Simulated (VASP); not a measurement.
# NbP: accuracy against cost in the k-mesh and plane-wave cutoff, part 2 of 3

A convergence test on NbP: the k-mesh and plane-wave cutoff. The series runs use LDA. The start is a computed cell from the Materials Project.

VASP 6.6.1; LDA; plane waves and PAW (Nb_sv, P).

So far. Step 6 (K-mesh: 6 6 6): Against the run before the energy moves by -6.70 meV an atom and the pressure by -0.06 GPa, after 12 cycles in 3.8 s.

### Step 7. K-mesh: 8 8 8

INCAR reads:

```
SYSTEM = NbP
PREC = Accurate
ENCUT = 400
EDIFF = 1E-06
NELM = 100
ISMEAR = -1
SIGMA = 0.05
LREAL = .FALSE.
ALGO = Normal
GGA = CA
NBANDS = 24
LASPH = .TRUE.
LORBIT = 11
LWAVE = .FALSE.
LCHARG = .FALSE.
KPAR = 4
ISIF = 2
```

POSCAR reads:

```
NbP
1.0
    0.0000000000     -3.3498465088      0.0000000000
   -3.3498465088      0.0000000000      0.0000000000
    1.6749232544     -1.6749232544     -5.7401081759
Nb P
2 2
Direct
    0.7498808000      0.2501192000      0.5002384000
    0.4998808000      0.0001192000      0.0002384000
    0.3327477700      0.6672522300      0.3345044600
    0.0827477800      0.4172522200      0.8345044400
```

KPOINTS reads:

```
Automatic mesh
0
Gamma
8 8 8
0 0 0
```

The projector-augmented-wave data sets are Nb_sv and P (PBE family, release 64).

The run is started by

```bash
mpirun -np 4 vasp_std
```

The log of the run:

```text
[... set-up lines as in an earlier step ...]
 entering main loop
       N       E                     dE             d eps       ncg     rms          rms(c)
DAV:   1     0.283587480951E+03    0.28359E+03   -0.16878E+04  2840   0.122E+03
DAV:   2    -0.170270862525E+02   -0.30061E+03   -0.29380E+03  3440   0.455E+02
DAV:   3    -0.404703195987E+02   -0.23443E+02   -0.23181E+02  5320   0.934E+01
DAV:   4    -0.415267799379E+02   -0.10565E+01   -0.10539E+01  4088   0.177E+01
[...]
DAV:  10    -0.390124599818E+02   -0.33711E-04   -0.13928E-03  3784   0.365E-01    0.405E-02
DAV:  11    -0.390124454458E+02    0.14536E-04   -0.98165E-05  3808   0.815E-02    0.181E-02
DAV:  12    -0.390124445757E+02    0.87009E-06   -0.57677E-06  3880   0.226E-02
   1 F= -.39012445E+02 E0= -.39008572E+02  d E =-.774582E-02
```

Run time: 6.2 s. Hardware: 4 MPI ranks of Intel Xeon 6975P-C (Granite Rapids), shared host; peak memory 0.66 GiB.

OUTCAR, selected parts (step 7):

```text
  Total       -3.6814732     -3.6814732     -3.5112876      0.0000000      0.0000000      0.0000000
  in kB      -91.5719223    -91.5719223    -87.3387745      0.0000000      0.0000000      0.0000000
  external PRESSURE =     -90.1608730 kB  Pullay stress =       0.0000000 kB

 POSITION                                       TOTAL-FORCE (eV/Angst)
 -----------------------------------------------------------------------------------
      0.00000     -3.34985     -2.87142         0.000000      0.000000      0.019567
      0.00000     -1.67492     -0.00137         0.000000      0.000000      0.019567
     -1.67492     -1.67492     -1.92009        -0.000000     -0.000000     -0.019567
      0.00000     -1.67492     -4.79015         0.000000      0.000000     -0.019567
 -----------------------------------------------------------------------------------
    total drift:                                0.000001     -0.000001      0.000458

  FREE ENERGIE OF THE ION-ELECTRON SYSTEM (eV)
  ---------------------------------------------------
  free  energy   TOTEN  =       -39.0124445757 eV

  energy  without entropy=      -39.0046987574  energy(sigma->0) =      -39.00857167

[... 1 part as in an earlier step ...]

[... 2 further parts left out ...]
[key lines of the parts left out:]
E-fermi :  10.3258
```

Against the run before the energy moves by -5.06 meV an atom and the pressure by -0.12 GPa, after 12 cycles in 6.2 s.

### Step 8. K-mesh: 10 10 10

INCAR is that of step 7.

POSCAR is that of step 7.

KPOINTS reads:

```
Automatic mesh
0
Gamma
10 10 10
0 0 0
```

The run is started by

```bash
mpirun -np 4 vasp_std
```

The log of the run:

```text
[... set-up lines as in an earlier step ...]
 entering main loop
       N       E                     dE             d eps       ncg     rms          rms(c)
DAV:   1     0.280776734531E+03    0.28078E+03   -0.17079E+04  4928   0.123E+03
DAV:   2    -0.174213563124E+02   -0.29820E+03   -0.29189E+03  6008   0.452E+02
DAV:   3    -0.404643918367E+02   -0.23043E+02   -0.22832E+02  9216   0.925E+01
DAV:   4    -0.415365336755E+02   -0.10721E+01   -0.10696E+01  7016   0.179E+01
[...]
DAV:  10    -0.390196380236E+02   -0.30586E-04   -0.14615E-03  6728   0.370E-01    0.396E-02
DAV:  11    -0.390196239385E+02    0.14085E-04   -0.95464E-05  6712   0.827E-02    0.182E-02
DAV:  12    -0.390196230790E+02    0.85955E-06   -0.56218E-06  6152   0.207E-02
   1 F= -.39019623E+02 E0= -.39016395E+02  d E =-.645583E-02
```

The job ended after 9.4 s (4 MPI ranks; peak memory 0.8 GiB).

OUTCAR, selected parts (step 8):

```text
  Total       -3.6848702     -3.6848702     -3.5655447      0.0000000      0.0000000      0.0000000
  in kB      -91.6564189    -91.6564189    -88.6883495      0.0000000      0.0000000      0.0000000
  external PRESSURE =     -90.6670625 kB  Pullay stress =       0.0000000 kB

 POSITION                                       TOTAL-FORCE (eV/Angst)
 -----------------------------------------------------------------------------------
      0.00000     -3.34985     -2.87142        -0.000000      0.000000      0.013579
      0.00000     -1.67492     -0.00137        -0.000000      0.000000      0.013579
     -1.67492     -1.67492     -1.92009         0.000000     -0.000000     -0.013579
      0.00000     -1.67492     -4.79015         0.000000     -0.000000     -0.013579
 -----------------------------------------------------------------------------------
    total drift:                                0.000001     -0.000001      0.000576

  FREE ENERGIE OF THE ION-ELECTRON SYSTEM (eV)
  ---------------------------------------------------
  free  energy   TOTEN  =       -39.0196230790 eV

  energy  without entropy=      -39.0131672490  energy(sigma->0) =      -39.01639516

[... 1 part as in an earlier step ...]

[... 2 further parts left out ...]
[key lines of the parts left out:]
E-fermi :  10.3304
```

Against the run before the energy moves by -1.96 meV an atom and the pressure by -0.05 GPa, after 12 cycles in 9.4 s.

### Step 9. K-mesh: 13 13 13

INCAR is that of step 8.

POSCAR is that of step 8.

KPOINTS reads:

```
Automatic mesh
0
Gamma
13 13 13
0 0 0
```

The run is started by

```bash
mpirun -np 4 vasp_std
```

The log of the run:

```text
[... set-up lines as in an earlier step ...]
 entering main loop
       N       E                     dE             d eps       ncg     rms          rms(c)
DAV:   1     0.281875838911E+03    0.28188E+03   -0.17034E+04  9488   0.123E+03
DAV:   2    -0.170242998629E+02   -0.29890E+03   -0.29246E+03 11448   0.455E+02
DAV:   3    -0.403710982090E+02   -0.23347E+02   -0.23050E+02 17536   0.925E+01
DAV:   4    -0.415365518383E+02   -0.11655E+01   -0.11626E+01 13664   0.186E+01
[...]
DAV:  10    -0.390237334153E+02   -0.32983E-04   -0.14490E-03 12736   0.370E-01    0.416E-02
DAV:  11    -0.390237188645E+02    0.14551E-04   -0.10170E-04 12744   0.824E-02    0.185E-02
DAV:  12    -0.390237179429E+02    0.92157E-06   -0.60918E-06 12664   0.222E-02
   1 F= -.39023718E+02 E0= -.39021255E+02  d E =-.492530E-02
```

Elapsed: 17 s, on 4 MPI ranks; peak memory 1.1 GiB.

OUTCAR, selected parts (step 9):

```text
  Total       -3.6733023     -3.6733023     -3.6169481      0.0000000      0.0000000      0.0000000
  in kB      -91.3686830    -91.3686830    -89.9669443      0.0000000      0.0000000      0.0000000
  external PRESSURE =     -90.9014368 kB  Pullay stress =       0.0000000 kB

 POSITION                                       TOTAL-FORCE (eV/Angst)
 -----------------------------------------------------------------------------------
      0.00000     -3.34985     -2.87142        -0.000000      0.000000      0.015730
      0.00000     -1.67492     -0.00137        -0.000000      0.000000      0.015730
     -1.67492     -1.67492     -1.92009         0.000000     -0.000000     -0.015730
      0.00000     -1.67492     -4.79015         0.000000     -0.000000     -0.015730
 -----------------------------------------------------------------------------------
    total drift:                                0.000001     -0.000001      0.000659

  FREE ENERGIE OF THE ION-ELECTRON SYSTEM (eV)
  ---------------------------------------------------
  free  energy   TOTEN  =       -39.0237179429 eV

  energy  without entropy=      -39.0187926421  energy(sigma->0) =      -39.02125529

[... 1 part as in an earlier step ...]

[... 2 further parts left out ...]
[key lines of the parts left out:]
E-fermi :  10.3350
```

Against the run before the energy moves by -1.22 meV an atom and the pressure by -0.02 GPa, after 12 cycles in 17 s.

### Step 10. The k-mesh series as a table

This step: convergence of LDA results with the mesh; plane waves and PAW (VASP 6.6.1).

No new run; the numbers come from the runs before.

Differences are taken from the run with 13 13 13. Results of the series, by row:

| setting | status | energy less the reference (meV/atom) | pressure (GPa) | largest force difference (meV/Å) | gap (eV) | SCF cycles | wall time (s) |
| --- | --- | --- | --- | --- | --- | --- | --- |
| 2 2 2 | converged | 224.6 | -5.387 | 200.9 | 0.094 | 13 | 1.4 |
| 3 3 3 | converged | 54.52 | -7.88 | 11.1 | 0.4095 | 12 | 1.8 |
| 4 4 4 | converged | 37.26 | -8.565 | 1.889 | 0 | 13 | 2.6 |
| 5 5 5 | converged | 14.93 | -8.834 | 20.69 | 0 | 13 | 3 |
| 6 6 6 | converged | 8.228 | -8.891 | 0.627 | 0.0435 | 12 | 3.8 |
| 8 8 8 | converged | 3.171 | -9.016 | 3.837 | 0 | 12 | 6.2 |
| 10 10 10 | converged | 1.215 | -9.067 | 2.151 | 0 | 12 | 9.4 |
| 13 13 13 | converged | 0 | -9.09 | 0 | 0 | 12 | 16.6 |

### Step 11. Plane-wave cutoff: ENCUT = 180

This step: LDA; plane waves and PAW (Nb_sv, P) (VASP 6.6.1).

The basis grows with ENCUT, and energy and stress both move with it.

INCAR, as its differences from that of step 9:

```diff
@@ -2,3 +2,3 @@
 PREC = Accurate
-ENCUT = 400
+ENCUT = 180
 EDIFF = 1E-06
```

POSCAR is that of step 9.

KPOINTS reads:

```
Automatic mesh
0
Gamma
7 7 7
0 0 0
```

The run is started by

```bash
mpirun -np 4 vasp_std
```

The log of the run:

```text
[... set-up lines as in an earlier step ...]
 entering main loop
       N       E                     dE             d eps       ncg     rms          rms(c)
DAV:   1     0.131771105646E+03    0.13177E+03   -0.11540E+04  2240   0.698E+02
DAV:   2    -0.294539511732E+02   -0.16123E+03   -0.15812E+03  2344   0.251E+02
DAV:   3    -0.419131092497E+02   -0.12459E+02   -0.12415E+02  3424   0.511E+01
[... 7 lines left out ...]
DAV:  11    -0.376678562335E+02    0.12249E-04   -0.53029E-05  2912   0.351E-02    0.173E-02
DAV:  12    -0.376678498941E+02    0.63394E-05   -0.19454E-05  2512   0.304E-02    0.611E-03
DAV:  13    -0.376678500801E+02   -0.18595E-06   -0.73108E-07  1808   0.585E-03
   1 F= -.37667850E+02 E0= -.37664366E+02  d E =-.696730E-02
```

Elapsed: 2.2 s, on 4 MPI ranks; peak memory 0.44 GiB; 6.7 s of CPU time.

Parts of OUTCAR (step 11):

```text
   k-points           NKPTS =     40   k-points in BZ     NKDIM =     40   number of bands    NBANDS=     24

   ENCUT  =  180.0 eV  13.23 Ry    3.64 a.u.   3.66  3.66  6.79*2*pi/ulx,y,z

   NELECT =      36.0000    total number of electrons
[... 8 lines left out ...]
     16       8.8085      2.00000
     17       9.2455      2.00000
     18       9.2455      2.00000
     19      11.7668      0.00000
     20      12.6273      0.00000
     21      13.6534      0.00000
     22      13.8346      0.00000
     23      13.8346      0.00000
    ...

  Total      -40.0277796    -40.0277796    -40.7490924      0.0000000      0.0000000      0.0000000
  in kB     -995.6396643   -995.6396643  -1013.5813943      0.0000000      0.0000000      0.0000000
  external PRESSURE =   -1001.6202410 kB  Pullay stress =       0.0000000 kB

 POSITION                                       TOTAL-FORCE (eV/Angst)
 -----------------------------------------------------------------------------------
      0.00000     -3.34985     -2.87142        -0.000000      0.000000     -0.040050
      0.00000     -1.67492     -0.00137        -0.000000      0.000000     -0.040050
     -1.67492     -1.67492     -1.92009         0.000000     -0.000000      0.040050
      0.00000     -1.67492     -4.79015         0.000000     -0.000000      0.040050
 -----------------------------------------------------------------------------------
    total drift:                               -0.000005      0.000006      0.000138

  FREE ENERGIE OF THE ION-ELECTRON SYSTEM (eV)
  ---------------------------------------------------
  free  energy   TOTEN  =       -37.6678500801 eV

  energy  without entropy=      -37.6608827773  energy(sigma->0) =      -37.66436643

[... 4 parts as in an earlier step ...]

[... 11 further parts left out ...]
```

This step gave:

* SCF cycles: 13
* irreducible k-points: 40
* free energy (TOTEN): -37.67 eV
* energy at zero smearing: -37.66 eV
* Fermi energy: 10.70 eV
* pressure: -100.2 GPa
* metallic: no
* valence top at k: -0.2857, 0, 0.1429
* conduction bottom at k: -0.2857, 0, 0.1429
* least direct gap at k: -0.2857, 0, 0.1429
* gap on the k-mesh: 0.05650 eV
* least direct gap on the k-mesh: 0.05650 eV

The series starts at -9.4161 eV an atom and -100.16 GPa, after 13 cycles in 2.2 s.

### Step 12. Plane-wave cutoff: ENCUT = 220

INCAR, as its differences from that of step 11:

```diff
@@ -2,3 +2,3 @@
 PREC = Accurate
-ENCUT = 180
+ENCUT = 220
 EDIFF = 1E-06
```

POSCAR is that of step 11.

KPOINTS is that of step 11.

The run is started by

```bash
mpirun -np 4 vasp_std
```

The log of the run:

```text
[... set-up lines as in an earlier step ...]
 entering main loop
       N       E                     dE             d eps       ncg     rms          rms(c)
DAV:   1     0.163315951384E+03    0.16332E+03   -0.12768E+04  2152   0.809E+02
DAV:   2    -0.257263289927E+02   -0.18904E+03   -0.18504E+03  2384   0.303E+02
DAV:   3    -0.411555401974E+02   -0.15429E+02   -0.15349E+02  3648   0.630E+01
DAV:   4    -0.415577527322E+02   -0.40221E+00   -0.40178E+00  2592   0.105E+01
[...]
DAV:  11    -0.386611235218E+02    0.11000E-04   -0.44241E-05  2656   0.441E-02    0.124E-02
DAV:  12    -0.386611217427E+02    0.17791E-05   -0.53975E-06  2784   0.162E-02    0.286E-03
DAV:  13    -0.386611217913E+02   -0.48655E-07   -0.17932E-07  1896   0.264E-03
   1 F= -.38661122E+02 E0= -.38656887E+02  d E =-.846866E-02
```

The job ended after 2.4 s (4 MPI ranks; peak memory 0.46 GiB).

Parts of OUTCAR (step 12):

```text
  Total      -12.6570499    -12.6570499    -13.0923784      0.0000000      0.0000000      0.0000000
  in kB     -314.8278769   -314.8278769   -325.6561152      0.0000000      0.0000000      0.0000000
  external PRESSURE =    -318.4372896 kB  Pullay stress =       0.0000000 kB

 POSITION                                       TOTAL-FORCE (eV/Angst)
 -----------------------------------------------------------------------------------
      0.00000     -3.34985     -2.87142        -0.000000     -0.000000      0.030414
      0.00000     -1.67492     -0.00137         0.000000      0.000000      0.030414
     -1.67492     -1.67492     -1.92009         0.000000      0.000000     -0.030414
      0.00000     -1.67492     -4.79015        -0.000000     -0.000000     -0.030414
 -----------------------------------------------------------------------------------
    total drift:                                0.000013     -0.000012     -0.000122

  FREE ENERGIE OF THE ION-ELECTRON SYSTEM (eV)
  ---------------------------------------------------
  free  energy   TOTEN  =       -38.6611217913 eV

  energy  without entropy=      -38.6526531291  energy(sigma->0) =      -38.65688746

[... 1 part as in an earlier step ...]

[... 2 further parts left out ...]
[key lines of the parts left out:]
E-fermi :  10.4580
```

The k-mesh is coarse for a metal.

Against the run before the energy moves by -248.13 meV an atom and the pressure by +68.32 GPa, after 13 cycles in 2.4 s.

### Step 13. Plane-wave cutoff: ENCUT = 260

INCAR, as its differences from that of step 12:

```diff
@@ -2,3 +2,3 @@
 PREC = Accurate
-ENCUT = 220
+ENCUT = 260
 EDIFF = 1E-06
```

POSCAR is that of step 12.

KPOINTS is that of step 12.

The run is started by

```bash
mpirun -np 4 vasp_std
```

The log of the run:

```text
[... set-up lines as in an earlier step ...]
 entering main loop
       N       E                     dE             d eps       ncg     rms          rms(c)
DAV:   1     0.195615876161E+03    0.19562E+03   -0.13821E+04  2080   0.913E+02
DAV:   2    -0.230732706602E+02   -0.21869E+03   -0.21393E+03  2408   0.353E+02
DAV:   3    -0.409743416020E+02   -0.17901E+02   -0.17678E+02  3664   0.731E+01
DAV:   4    -0.416147487790E+02   -0.64041E+00   -0.63930E+00  2672   0.137E+01
[...]
DAV:  11    -0.390353593463E+02    0.49953E-05   -0.52020E-05  3032   0.494E-02    0.148E-02
DAV:  12    -0.390353581120E+02    0.12343E-05   -0.49565E-06  2592   0.203E-02    0.360E-03
DAV:  13    -0.390353581555E+02   -0.43504E-07   -0.23133E-07  1904   0.365E-03
   1 F= -.39035358E+02 E0= -.39031316E+02  d E =-.808475E-02
```

Elapsed: 3.4 s, on 4 MPI ranks; peak memory 0.51 GiB; 11 s of CPU time.

From OUTCAR (step 13):

```text
  Total       -4.8037851     -4.8037851     -4.9033629      0.0000000      0.0000000      0.0000000
  in kB     -119.4879904   -119.4879904   -121.9648622      0.0000000      0.0000000      0.0000000
  external PRESSURE =    -120.3136143 kB  Pullay stress =       0.0000000 kB

 POSITION                                       TOTAL-FORCE (eV/Angst)
 -----------------------------------------------------------------------------------
      0.00000     -3.34985     -2.87142        -0.000000      0.000000      0.022620
      0.00000     -1.67492     -0.00137        -0.000000      0.000000      0.022620
     -1.67492     -1.67492     -1.92009         0.000000     -0.000000     -0.022620
      0.00000     -1.67492     -4.79015         0.000000     -0.000000     -0.022620
 -----------------------------------------------------------------------------------
    total drift:                               -0.000001      0.000002      0.000220

  FREE ENERGIE OF THE ION-ELECTRON SYSTEM (eV)
  ---------------------------------------------------
  free  energy   TOTEN  =       -39.0353581555 eV

  energy  without entropy=      -39.0272734083  energy(sigma->0) =      -39.03131578

[... 1 part as in an earlier step ...]

[... 2 further parts left out ...]
[key lines of the parts left out:]
E-fermi :  10.3520
```

Against the run before the energy moves by -93.61 meV an atom and the pressure by +19.81 GPa, after 13 cycles in 3.4 s.

### Step 14. Plane-wave cutoff: ENCUT = 290

INCAR, as its differences from that of step 13:

```diff
@@ -2,3 +2,3 @@
 PREC = Accurate
-ENCUT = 260
+ENCUT = 290
 EDIFF = 1E-06
```

POSCAR is that of step 13.

KPOINTS is that of step 13.

The run is started by

```bash
mpirun -np 4 vasp_std
```

The log of the run:

```text
[... set-up lines as in an earlier step ...]
 entering main loop
       N       E                     dE             d eps       ncg     rms          rms(c)
DAV:   1     0.217483064523E+03    0.21748E+03   -0.14579E+04  2024   0.983E+02
DAV:   2    -0.221775762111E+02   -0.23966E+03   -0.23421E+03  2464   0.383E+02
DAV:   3    -0.407872158092E+02   -0.18610E+02   -0.18493E+02  3632   0.775E+01
DAV:   4    -0.415479497840E+02   -0.76073E+00   -0.75947E+00  2704   0.147E+01
[...]
DAV:  11    -0.390030848097E+02    0.79388E-05   -0.78285E-05  3032   0.625E-02    0.191E-02
DAV:  12    -0.390030833584E+02    0.14512E-05   -0.60872E-06  2624   0.236E-02    0.436E-03
DAV:  13    -0.390030833868E+02   -0.28311E-07   -0.22186E-07  1864   0.365E-03
   1 F= -.39003083E+02 E0= -.38999030E+02  d E =-.810600E-02
```

The job ended after 3.8 s (4 MPI ranks; peak memory 0.51 GiB).

Parts of OUTCAR (step 14):

```text
  Total       -3.8906781     -3.8906781     -3.8519352      0.0000000      0.0000000      0.0000000
  in kB      -96.7756270    -96.7756270    -95.8119469      0.0000000      0.0000000      0.0000000
  external PRESSURE =     -96.4544003 kB  Pullay stress =       0.0000000 kB

 POSITION                                       TOTAL-FORCE (eV/Angst)
 -----------------------------------------------------------------------------------
      0.00000     -3.34985     -2.87142        -0.000000      0.000000      0.027209
      0.00000     -1.67492     -0.00137        -0.000000      0.000000      0.027209
     -1.67492     -1.67492     -1.92009         0.000000     -0.000000     -0.027209
      0.00000     -1.67492     -4.79015         0.000000     -0.000000     -0.027209
 -----------------------------------------------------------------------------------
    total drift:                                0.000006     -0.000006      0.000082

  FREE ENERGIE OF THE ION-ELECTRON SYSTEM (eV)
  ---------------------------------------------------
  free  energy   TOTEN  =       -39.0030833868 eV

  energy  without entropy=      -38.9949773819  energy(sigma->0) =      -38.99903038

[... 1 part as in an earlier step ...]

[... 2 further parts left out ...]
[key lines of the parts left out:]
E-fermi :  10.3375
```

Against the run before the energy moves by +8.07 meV an atom and the pressure by +2.39 GPa, after 13 cycles in 3.8 s.

### Correction: a gap that belongs to the k points

The gap of the single point in step 11 is read on a 7×7×7 mesh. That only samples the bands. Where the band edges lie between the points the gap comes out too wide, and bands that touch or cross can seem to have a gap. VASP doesn't warn of that.

Below, "first run" is the single point in step 11. The reruns are single points on the cell at which that run ended, with a narrow smearing, on meshes that are multiples of six and so hold the zone's halves and thirds. Changes from the first run's INCAR to the rerun's:

```diff
-ISMEAR = -1
+ISMEAR = 0
-SIGMA = 0.05
+SIGMA = 0.01
```

The rerun's KPOINTS:

```
Automatic mesh
0
Gamma
18 18 18
0 0 0
```

The runs side by side ("none" means an overlap, or a gap under 0.02 eV):

| run | k mesh | gap (eV) | wall time |
| --- | --- | --- | --- |
| first run | 7×7×7 | 0.056 | 2.2 s on 4 ranks |
| the same again | 7×7×7 | 0.056 | 2.7 s on 4 ranks |
| test | 12×12×12 | none | 13 s on 4 ranks |
| rerun | 18×18×18 | none | 22 s on 4 ranks |

The first run was on 4 MPI ranks of Intel Xeon 6975P-C (Granite Rapids), shared host. The later ones used another build of VASP 6.6.1, on AMD EPYC (Zen 3, Zen 4 and Zen 5) in virtual machines on shared hosts, so their times compare only roughly.

The gap of 0.056 eV came from the sampling. With LDA, this cell of NbP has none above 0.02 eV: its bands overlap, touch or nearly touch, so at this level it is a metal or semimetal for practical purposes. Where the text above gives it a gap or calls it not metallic, that holds for the sampled points alone. Any other gap in this study is an upper bound in the same way, and wasn't redone in this section.

(Part 2 of 3 ends here.)

[Lines on the potential files, build, host, timing and source positions are cut from VASP's logs without a mark.]

[Logs are printed without paths, hosts, clocks, repeated set-up lines and the standing remarks that a program may print on its own settings, such as how far it seeks lower states.]

[Hosts, paths, dates, database ids (printed as entryN), source tags and the programs' standing remarks are cut or masked in the printed files.]

[In band tables of VASP the shares of atoms and orbitals are scaled to a sum of 1 inside the atoms' spheres.]
